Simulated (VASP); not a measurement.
# Sc (P6_3/mmc) in VASP: notebook, part 2 of 2

VASP 6.6.1. The steps go on from the part before.

## Step 3: Single point, PBE

This run uses another cell than the first one, of 24.73 Å³/atom, 0.893 times its volume.

Contents of INCAR:

```
SYSTEM = Sc
ALGO     = Normal         ! electronic algorithm
EDIFF    = 1E-6           ! SCF threshold, eV
ENCUT    = 500            ! plane-wave cutoff, eV
GGA      = PE             ! functional
GGA_COMPAT= .FALSE.      
ISIF     = 2              ! what is computed and relaxed
ISMEAR   = -1             ! smearing method
LASPH    = .TRUE.         ! aspherical terms in the spheres
LCHARG   = .TRUE.         ! write CHGCAR
LELF     = .TRUE.         ! ELF
LREAL    = .FALSE.        ! projectors in reciprocal space
LVHAR    = .TRUE.       
LWAVE    = .FALSE.        ! write WAVECAR
NBANDS   = 18             ! bands
NELM     = 120            ! most SCF steps
PREC     = Accurate       ! precision mode
SIGMA    = 0.1            ! smearing width, eV
```

Contents of KPOINTS:

```
k-points
0
G
  6 6 3
  0 0 0
```

Contents of POSCAR:

```
Sc
1.0
    3.3193628933      0.0000000000      0.0000000000
   -1.6596814467      2.8746525900      0.0000000000
    0.0000000000      0.0000000000      5.1842605001
Sc
2
Direct
    0.3333333333      0.6666666667      0.2500000000
    0.6666666667      0.3333333333      0.7500000000
```

Potentials or basis: VASP PAW PBE potentials, release 64 (Sc_sv).

On the command line:

```sh
$ cat potpaw_PBE.64/Sc_sv/POTCAR > POTCAR
$ mpirun -np 1 vasp_std > vasp.out
```

Run time: 21 s. Hardware: 1 thread of Intel Xeon 8259CL, shared host; peak memory 0.15 GiB.

Results (log left out):

```
Free energy            : -12.5553 eV
Pressure               : 0.0 GPa
Band gap on the k mesh : zero (band 11 reaches 4.29 eV, above the bottom of band 12 at 3.18 eV)
```

Stress tensor (GPa, compression positive):
```
-0.06  0.00  0.00
 0.00 -0.06  0.00
 0.00  0.00  0.05
```

Levels at points of the mesh, in eV from the Fermi level:
| k point | band 9 | band 10 | band 11 | band 12 | band 13 | band 14 |
| --- | --- | --- | --- | --- | --- | --- |
| (0.00, 0.00, 0.00) | -5.12 | -1.62 | 0.58 | 1.61 | 1.61 | 1.84 |
| (0.50, 0.00, 0.00) | -1.60 | -1.04 | -0.66 | -0.33 | 1.29 | 1.35 |

Caveat: the k points lie up to 0.40 Å⁻¹ apart.

## Step 4: Single point, PBE

This run uses another cell than the first one, of 24.73 Å³/atom, 0.893 times its volume.

Contents of INCAR:

```
SYSTEM = Sc
PREC = Accurate
ENCUT = 520
EDIFF = 1E-6
ISMEAR = -1
SIGMA = 0.6
LREAL = .False.
LASPH = .True.
NELM = 100
ALGO = Normal
ISIF = 2
LWAVE = .False.
LCHARG = .False.
GGA = PE
NBANDS = 18
```

Contents of KPOINTS:

```
regular mesh
0
Gamma
  11 11 6
  0 0 0
```

Contents of POSCAR:

```
Sc
1.0
    3.3193628924      0.0000000000      0.0000000000
   -1.6596814462      2.8746525892      0.0000000000
    0.0000000000      0.0000000000      5.1842605006
Sc
2
Direct
    0.3333333333      0.6666666667      0.2500000000
    0.6666666667      0.3333333333      0.7500000000
```

On the command line:

```sh
$ cat potpaw_PBE.64/Sc_sv/POTCAR > POTCAR
$ mpirun -np 1 vasp_std > vasp.out
```

Wall time 1.9 min (1 thread of Intel Xeon 8259CL, shared host); peak memory 0.2 GiB.

Results (log left out):

* Free energy: -14.2994 eV
* Pressure: 4.0 GPa
* Band gap on the k mesh: zero (band 11 reaches 4.76 eV, above the bottom of band 12 at 3.27 eV)

Stress tensor (GPa, compression positive):
```
3.15 0.00 0.00
0.00 3.15 0.00
0.00 0.00 5.57
```

Levels at points of the mesh, in eV from the Fermi level:
| k point | band 8 | band 9 | band 10 | band 11 | band 12 | band 13 |
| --- | --- | --- | --- | --- | --- | --- |
| (0.00, 0.00, 0.00) | -27.59 | -5.15 | -1.61 | 0.56 | 1.71 | 1.71 |
| (0.00, 0.00, 0.50) | -27.65 | -3.61 | -3.61 | 1.05 | 1.05 | 1.63 |

## Step 5: Single point, PBE

This run uses another cell than the first one, of 24.73 Å³/atom, 0.893 times its volume.

Contents of INCAR:

```
SYSTEM = Sc
ALGO = Normal
EDIFF = 1E-7
ENCUT = 520
GGA = PE
ISIF = 2
ISMEAR = -1
LASPH = .True.
LCHARG = .False.
LREAL = .False.
LWAVE = .False.
NBANDS = 18
NELM = 100
PREC = Accurate
SIGMA = 1.0
```

Contents of KPOINTS:

```
k-points
0
Gamma
  11 11 6
  0 0 0
```

POSCAR is that of step 4.

Potentials or basis: VASP PAW PBE potentials, release 64 (Sc_sv).

On the command line:

```sh
$ cat potpaw_PBE.64/Sc_sv/POTCAR > POTCAR
$ mpirun -np 1 vasp_std > vasp.out
```

OUTCAR:

```text
SYSTEM = Sc
   EDIFF = 1E-7
   ENCUT = 520
   GGA = PE
   ISIF = 2
   ISMEAR = -1
   LASPH = .True.
   LREAL = .False.
   NELM = 100
   PREC = Accurate

 ion  position               nearest neighbor table
   1  0.333  0.667  0.250-   2 3.22   2 3.22   2 3.22   2 3.22   2 3.22   2 3.22
   2  0.667  0.333  0.750-   1 3.22   1 3.22   1 3.22   1 3.22   1 3.22   1 3.22

  LATTYP: Found a hexagonal cell.
 ALAT       =     3.3193628924
 C/A-ratio  =     1.5618239610

  Lattice vectors:

 A1 = (   3.3193628924,   0.0000000000,   0.0000000000)
[... 192 lines left out ...]
      5     -23.6330      2.00000
      6     -23.5650      2.00000
[... 481 lines left out ...]
      5     -23.7203      2.00000
      6     -23.6653      2.00000
[... 10 lines left out ...]
     17       6.7272      0.08690
     18       6.9959      0.06711

 [... further k-points ...]
[... 5 lines left out ...]
  --------------------------------------------------------------------------------------
  -------------------------------------------------------------------------------------
  Total        2.1230992      2.1230992      3.0344491      0.0000000      0.0000000     -0.0000000
  in kB       68.7628640     68.7628640     98.2796336      0.0000000      0.0000000     -0.0000000
  external PRESSURE =      78.6017872 kB  Pullay stress =       0.0000000 kB

 VOLUME and BASIS-vectors are now :
 -----------------------------------------------------------------------------
  energy-cutoff  :      520.00
  volume of cell :       49.47
      direct lattice vectors                 reciprocal lattice vectors
     3.319362892  0.000000000  0.000000000     0.301262632  0.173934061  0.000000000
    -1.659681446  2.874652589  0.000000000     0.000000000  0.347868123  0.000000000
     0.000000000  0.000000000  5.184260501     0.000000000  0.000000000  0.192891542

 POSITION                                       TOTAL-FORCE (eV/Angst)
 -----------------------------------------------------------------------------------
     -0.00000      1.91644      1.29607        -0.000000      0.000000      0.000000
      1.65968      0.95822      3.88820         0.000000     -0.000000      0.000000
 -----------------------------------------------------------------------------------
    total drift:                               -0.000000      0.000000     -0.000000

  FREE ENERGIE OF THE ION-ELECTRON SYSTEM (eV)
  ---------------------------------------------------
  free  energy   TOTEN  =       -16.9755455859 eV

  energy  without entropy=       -9.2833526931  energy(sigma->0) =      -13.12944914
```

stdout:

```text
POSCAR found type information on POSCAR Sc
 POSCAR found :  1 types and       2 ions
 scaLAPACK will be used
 LDA part: xc-table for (Slater+PW92), standard interpolation
 POSCAR, INCAR and KPOINTS ok, starting setup
 FFT: planning ... GRIDC
[... 16 lines left out ...]
|     the parameter NBANDS in file INCAR to ensure that the highest band      |
|     is unoccupied at all k-points. It is always recommended to include      |
|     a few unoccupied bands to accelerate the convergence of                 |
|     molecular-dynamics runs (even for insulators or semiconductors),        |
|     since the presence of unoccupied bands improves wavefunction            |
|     prediction and helps to suppress 'band-crossings'.                      |
|                                                                             |
 -----------------------------------------------------------------------------
```

Run time: 5.5 min. Hardware: 1 thread of Intel Xeon 8259CL, shared host; peak memory 0.21 GiB.

Results:

```yaml
Free_energy: -16.9755 eV
Pressure: 7.9 GPa
Band_gap_on_the_k_mesh: zero (band 11 reaches 4.93 eV, above the bottom of band 12 at 3.39 eV)
```

Stress tensor (GPa, compression positive):
```
6.88 0.00 0.00
0.00 6.88 0.00
0.00 0.00 9.83
```

Levels at points of the mesh, in eV from the Fermi level:
```tsv
k point	band 7	band 8	band 9	band 10	band 11	band 12	band 13	band 14
(0.00, 0.00, 0.00)	-27.20	-27.18	-5.07	-1.45	0.65	1.98	1.98	2.25
(0.00, 0.00, 0.50)	-27.23	-27.23	-3.52	-3.52	1.29	1.29	1.90	1.90
```

## Step 6: Overview

| cell | k mesh | cutoff (eV) | smearing | gap on the mesh (eV) | pressure (GPa) |
| --- | --- | --- | --- | --- | --- |
| a = 3.447, b = 3.447, c = 5.384 Å, angles 90.0, 90.0, 120.0°, 2 atoms | 18 × 18 × 10 | 520 | fermi-dirac 0.1 eV | none | -5.0 |
| a = 3.319, b = 3.319, c = 5.184 Å, angles 90.0, 90.0, 120.0°, 2 atoms | 6 × 6 × 3 | 500 | fermi-dirac 0.1 eV | none | 0.0 |
| a = 3.319, b = 3.319, c = 5.184 Å, angles 90.0, 90.0, 120.0°, 2 atoms | 11 × 11 × 6 | 520 | fermi-dirac 0.6 eV | none | 4.0 |
| a = 3.319, b = 3.319, c = 5.184 Å, angles 90.0, 90.0, 120.0°, 2 atoms | 11 × 11 × 6 | 520 | fermi-dirac 1 eV | none | 7.9 |

Alike in all rows: task single point; level PBE; potentials or basis VASP PAW PBE potentials, release 64 (Sc_sv); no spin polarisation.

Caveats: some runs use coarse meshes.

Total energies depend on the potentials used, so only differences within one code and one set of settings carry meaning.

Follow-up:

The output of one of the VASP runs behind these results (Sc, PBE, 11×11×6 mesh) holds a warning:

```
Your highest band is occupied at some k-points! Unless you are
performing a calculation for an insulator or semiconductor, without
unoccupied bands, you have included TOO FEW BANDS!! Please increase
the parameter NBANDS in file INCAR to ensure that the highest band
is unoccupied at all k-points. It is always recommended to include
a few unoccupied bands to accelerate the convergence of
molecular-dynamics runs (even for insulators or semiconductors),
since the presence of unoccupied bands improves wavefunction
prediction and helps to suppress 'band-crossings'.
```

With 18 bands the highest one wasn't always empty. A run without an empty band can't tell whether further states should be occupied, and if they should, its results are off.

The run was repeated with this line in the INCAR, and nothing else changed:

```
NBANDS = 26
```

The warning no longer appears.

|  | first run | second run |
| --- | --- | --- |
| energy per atom, σ → 0 (eV) | -6.5647 | -6.5392 |
| pressure (GPa) | 7.86 | 8.35 |

With the change the energy per atom rises by 0.0255 eV and the pressure rises by 0.49 GPa. As far as this setting goes, the second run's values are the better ones. The other settings and the input cell are as before, and weren't tested.

Both runs used VASP 6.6.1, the later one in a build with local bug fixes that don't change this comparison. The second took 30 s on one core of an Intel Xeon 6975P-C, on a shared host.
